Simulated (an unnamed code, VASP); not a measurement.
# Cross-check of TePtSe between VASP and the unnamed code, part 2 of 2

Wanted: the spread between two codes on one cell, functional and k mesh. Of the first pair: The structure shown is the start of the unnamed-code relaxation below; VASP solves that cell, so the two are compared at the walk's first step.

VASP 6.6.1 and the unnamed code.

So far: The starting structure; the unnamed code: relaxation, PBE; VASP: single point, PBE, start cell, pair 1.

## 3. VASP: single point, PBE, start cell, pair 1 (continued)

Level of this step: PBE; plane waves and PAW (Pt, Te, Se) (VASP).

Numbers of over 12 decimals in the logs are rounded to 6 here.

OUTCAR, selected parts (step 3):

```text
ion  position               nearest neighbor table
   1  0.333  0.667  0.323-   2 2.55   3 2.55   3 2.55   2 2.55   3 2.55   2 2.55
   2  0.667  0.333  0.280-   1 2.55   1 2.55   1 2.55
   3  0.000  0.000  0.366-   1 2.55   1 2.55   1 2.55

  LATTYP: Found a hexagonal cell.
 ALAT       =     3.8523250000
 C/A-ratio  =     7.4750949102

 Subroutine GETGRP returns: Found  6 space group operations
 (whereof  6 operations were pure point group operations)

The static configuration has the point symmetry C_3v.

 Found     10 irreducible k-points:

   k-points           NKPTS =     10   k-points in BZ     NKDIM =     10   number of bands    NBANDS=     17

   dimension x,y,z NGX =    28 NGY =   28 NGZ =  192
   dimension x,y,z NGXF=    56 NGYF=   56 NGZF=  384

   ENCUT  =  400.0 eV  29.40 Ry    5.42 a.u.   6.28  6.28 46.96*2*pi/ulx,y,z

   NELECT =      22.0000    total number of electrons

 k-points in reciprocal lattice and weights: Automatic mesh
   0.00000000  0.00000000  0.00000000       0.016
   0.12500000 -0.00000000  0.00000000       0.094
   0.25000000 -0.00000000  0.00000000       0.094
   0.37500000 -0.00000000  0.00000000       0.094
   0.50000000 -0.00000000  0.00000000       0.047
   0.12500000  0.12500000  0.00000000       0.094
   0.25000000  0.12500000  0.00000000       0.188
   0.37500000  0.12500000  0.00000000       0.188
   0.25000000  0.25000000  0.00000000       0.094
   0.37500000  0.25000000  0.00000000       0.094

 dipolmoment           0.000000      0.000000      0.047305 electrons x Angstroem

 average (electrostatic) potential at core
       1 -77.5370       2 -97.5811       3 -61.2375

 E-fermi :  -2.4471

 k-point     1 :       0.0000    0.0000    0.0000
  band No.  band energies     occupation
    ...
      7      -6.4741      2.00000
      8      -4.5236      2.00000
      9      -3.5942      2.00000
     10      -3.1740      2.00000
     11      -3.1740      2.00000
     12      -0.0453      0.00000
     13      -0.0453      0.00000
     14       0.9035      0.00000
     15       1.7863      0.00000
     16       1.9021      0.00000
    ...

 k-point     2 :       0.1250   -0.0000    0.0000
  band No.  band energies     occupation
    ...
      7      -6.5742      2.00000
      8      -4.9801      2.00000
      9      -3.4634      2.00000
     10      -3.2872      2.00000
     11      -3.2810      2.00000
     12      -1.1174      0.00000
     13      -0.3121      0.00000
     14       1.3386      0.00000
     15       2.1657      0.00000
     16       2.2282      0.00000
    ...

 k-point     3 :       0.2500   -0.0000    0.0000
  band No.  band energies     occupation
    ...
      7      -6.7049      2.00000
      8      -5.6265      2.00000
      9      -4.0945      2.00000
     10      -3.8303      2.00000
     11      -3.1365      2.00000
     12      -1.9074      0.00004
     13      -0.5034      0.00000
     14       1.6164      0.00000
     15       2.1056      0.00000
     16       2.8188      0.00000
    ...

  Total        4.2881392      4.2881410      3.7554441     -0.0000006      0.0000000      0.0000000
  in kB       18.5636458     18.5636534     16.2575723     -0.0000028      0.0000000      0.0000000
  external PRESSURE =      17.7949572 kB  Pullay stress =       0.0000000 kB

  energy-cutoff  :      400.00
  volume of cell :      370.10
      direct lattice vectors                 reciprocal lattice vectors
     3.852325000  0.000000000  0.000000000     0.259583498  0.149870611  0.000000000
    -1.926163000  3.336212000  0.000000000     0.000000000  0.299741144  0.000000000
     0.000000000  0.000000000 28.796495000     0.000000000  0.000000000  0.034726448

 POSITION                                       TOTAL-FORCE (eV/Angst)
 -----------------------------------------------------------------------------------
     -0.00000      2.22414      9.30025        -0.000000     -0.000000      1.197870
      1.92616      1.11207      8.05113        -0.000000     -0.000000     -2.111247
      0.00000      0.00000     10.54937         0.000000      0.000000      0.913377
 -----------------------------------------------------------------------------------
    total drift:                               -0.000247      0.000024     -0.000437

  FREE ENERGIE OF THE ION-ELECTRON SYSTEM (eV)
  ---------------------------------------------------
  free  energy   TOTEN  =       -13.6006680304 eV

  energy  without entropy=      -13.6006631737  energy(sigma->0) =      -13.60066560

 vacuum level on the upper side and lower side of the slab         2.554         1.889

 total charge
# of ion       s       p       d       tot
------------------------------------------
    1        0.712   0.762   8.091   9.564
    2        1.382   1.961   0.084   3.427
    3        1.480   2.252   0.053   3.785
--------------------------------------------------
tot          3.573   4.975   8.228  16.776

[... 3 further parts left out ...]
```

The gap is read on the k-mesh alone, so it is an upper bound where the band edges lie off the mesh.

## 4. Differences

Known differences besides the potentials themselves: the unnamed code cuts the interaction across the vacuum, VASP repeats the sheet with a dipole correction (LDIPOL); the data sets hold 50 valence electrons in the unnamed code (on its default PAW (the set named soft_2) files) and 22 in VASP; the cutoff is 420 eV in the unnamed code and 400 eV in VASP. Total energies have different zeros and are not compared.

Forces (eV/Å; atoms numbered as in POSCAR):

```csv
atom,"unnamed code x, y, z","VASP x, y, z"
Pt1,"0.000, 0.000, 1.219","0.000, 0.000, 1.198"
Te2,"0.000, 0.000, -2.136","0.000, 0.000, -2.111"
Se3,"0.000, 0.000, 0.917","0.000, 0.000, 0.913"
```

The forces differ by 11 meV/Å r.m.s., which is 1.2 % of the r.m.s. force of 0.865 eV/Å (both taken over all components). Where the cell holds vacuum, a pressure given here is an average over it and none of the material.

## 5. The unnamed code: relaxation, PBE

This run makes the geometry at which the two programs are then compared.

The structure compared here is the end of the unnamed-code relaxation.

This is the run of step 2 again, met here at its other cell.

## 6. VASP: single point, PBE, relaxed cell, pair 2

The same cell, functional, mesh and smearing now go to VASP, with its own data sets.

Contents of INCAR:

```
SYSTEM = TePtSe
PREC = Accurate
ENCUT = 400
EDIFF = 1E-06
NELM = 120
ISMEAR = -1
SIGMA = 0.05
LREAL = .FALSE.
ALGO = Normal
GGA = PE
NBANDS = 17
LASPH = .TRUE.
LORBIT = 11
LWAVE = .FALSE.
LCHARG = .FALSE.
ISIF = 2
LDIPOL = .TRUE.
IDIPOL = 3
DIPOL = 0.5 0.5 0.323
LVHAR = .TRUE.
GGA_COMPAT = .FALSE.
EFERMI = MIDGAP
NELMDL = -8
KPAR = 2
```

Contents of POSCAR:

```
TePtSe
1.0
    3.8924600384      0.0000000000      0.0000000000
   -1.9462300192      3.3709692764      0.0000000000
    0.0000000000      0.0000000000     28.7964945828
Pt Te Se
1 1 1
Direct
    0.3333333333      0.6666666667      0.3243405876
    0.6666666667      0.3333333333      0.2754630999
    0.0000000000      0.0000000000      0.3690902839
```

Contents of KPOINTS:

```
Automatic mesh
0
Gamma
8 8 1
0 0 0
```

PAW data sets: Pt, Te and Se (PBE family, release 64).

Started as:

```
$ mpirun -np 2 vasp_std
```

What it wrote:

```text
[... set-up lines as in an earlier step ...]
 entering main loop
       N       E                     dE             d eps       ncg     rms          rms(c)
DAV:   1     0.153378586609E+03    0.15338E+03   -0.58103E+03   340   0.728E+02
DAV:   2     0.423681105833E+01   -0.14914E+03   -0.14076E+03   540   0.143E+02
DAV:   3    -0.142058381501E+02   -0.18443E+02   -0.18310E+02   432   0.638E+01
DAV:   4    -0.145278900073E+02   -0.32205E+00   -0.32143E+00   476   0.101E+01
[...]
DAV:  23    -0.138152586675E+02   -0.29559E-05   -0.64928E-08   364   0.822E-04    0.348E-04
DAV:  24    -0.138152611693E+02   -0.25018E-05   -0.52983E-08   353   0.553E-04    0.151E-04
DAV:  25    -0.138152616315E+02   -0.46222E-06   -0.72824E-09   363   0.366E-04
   1 F= -.13815262E+02 E0= -.13815258E+02  d E =-.816410E-05
```

Parts of OUTCAR (step 6):

```text
  Total       -0.0709745     -0.0709745     -0.0583729      0.0000000      0.0000000     -0.0000000
  in kB       -0.3009499     -0.3009499     -0.2475161      0.0000000      0.0000000     -0.0000000
  external PRESSURE =      -0.2831386 kB  Pullay stress =       0.0000000 kB

 POSITION                                       TOTAL-FORCE (eV/Angst)
 -----------------------------------------------------------------------------------
     -0.00000      2.24731      9.33987        -0.000000      0.000000     -0.022052
      1.94623      1.12366      7.93237         0.000000      0.000000      0.024348
      0.00000      0.00000     10.62851         0.000000     -0.000000     -0.002296
 -----------------------------------------------------------------------------------
    total drift:                                0.000000     -0.000000     -0.000006

  FREE ENERGIE OF THE ION-ELECTRON SYSTEM (eV)
  ---------------------------------------------------
  free  energy   TOTEN  =       -13.8152616315 eV

  energy  without entropy=      -13.8152534674  energy(sigma->0) =      -13.81525755

[... 1 part as in an earlier step ...]

[... 2 further parts left out ...]
[key lines of the parts left out:]
E-fermi :  -2.5979
```

## 7. Side by side

What differs besides the data sets and the points named for the pairs above, as far as they apply: the data sets hold 50 valence electrons in the unnamed code (on its default PAW (the set named soft_2) files) and 22 in VASP. Total energies have different zeros and are not compared.

Both answers:

```
              quantity  unnamed  VASP  difference
gap on the k mesh (eV)   1.054  1.042      +0.012
```

The largest component of a force difference here is 24 meV/Å. A gap on the mesh is an upper bound, since the band edges may lie between its points; neither run holds spin-orbit coupling, which can move the band edges of a compound of Pt. Where the cell holds vacuum, a pressure given here is an average over it and none of the material.

## 8. What came out

| Quantity | Value |
| --- | --- |
| r.m.s. force difference (single point, PBE, start cell, pair 1) | 1.2 % of the r.m.s. force |
| difference in gap on the k mesh (single point, PBE, relaxed cell, pair 2) | 0.012 eV |
| r.m.s. force difference (single point, PBE, relaxed cell, pair 2) | 10 meV/Å |

**Reading.** The r.m.s. force difference is 10 meV/Å (single point, PBE, relaxed cell, pair 2), within the 12 meV/Å picked in this series as the mark of a large difference. The data sets hold unlike numbers of valence electrons (50 in the unnamed code and 22 in VASP), so part of the differences may come from the potentials. 1 further pair of this series is not shown here. How closely two codes agree says nothing of how well the functional describes the real material.

[Lines on the potential files, build, host, timing and source positions are cut from VASP's logs without a mark.]

[Logs are printed without paths, hosts, clocks, repeated set-up lines and the standing remarks that a program may print on its own settings, such as how far it seeks lower states.]

[Hosts, paths, dates, database ids (printed as entryN), source tags and the programs' standing remarks are cut or masked in the printed files.]

[VASP runs that did not converge can be left out without a line of their own.]
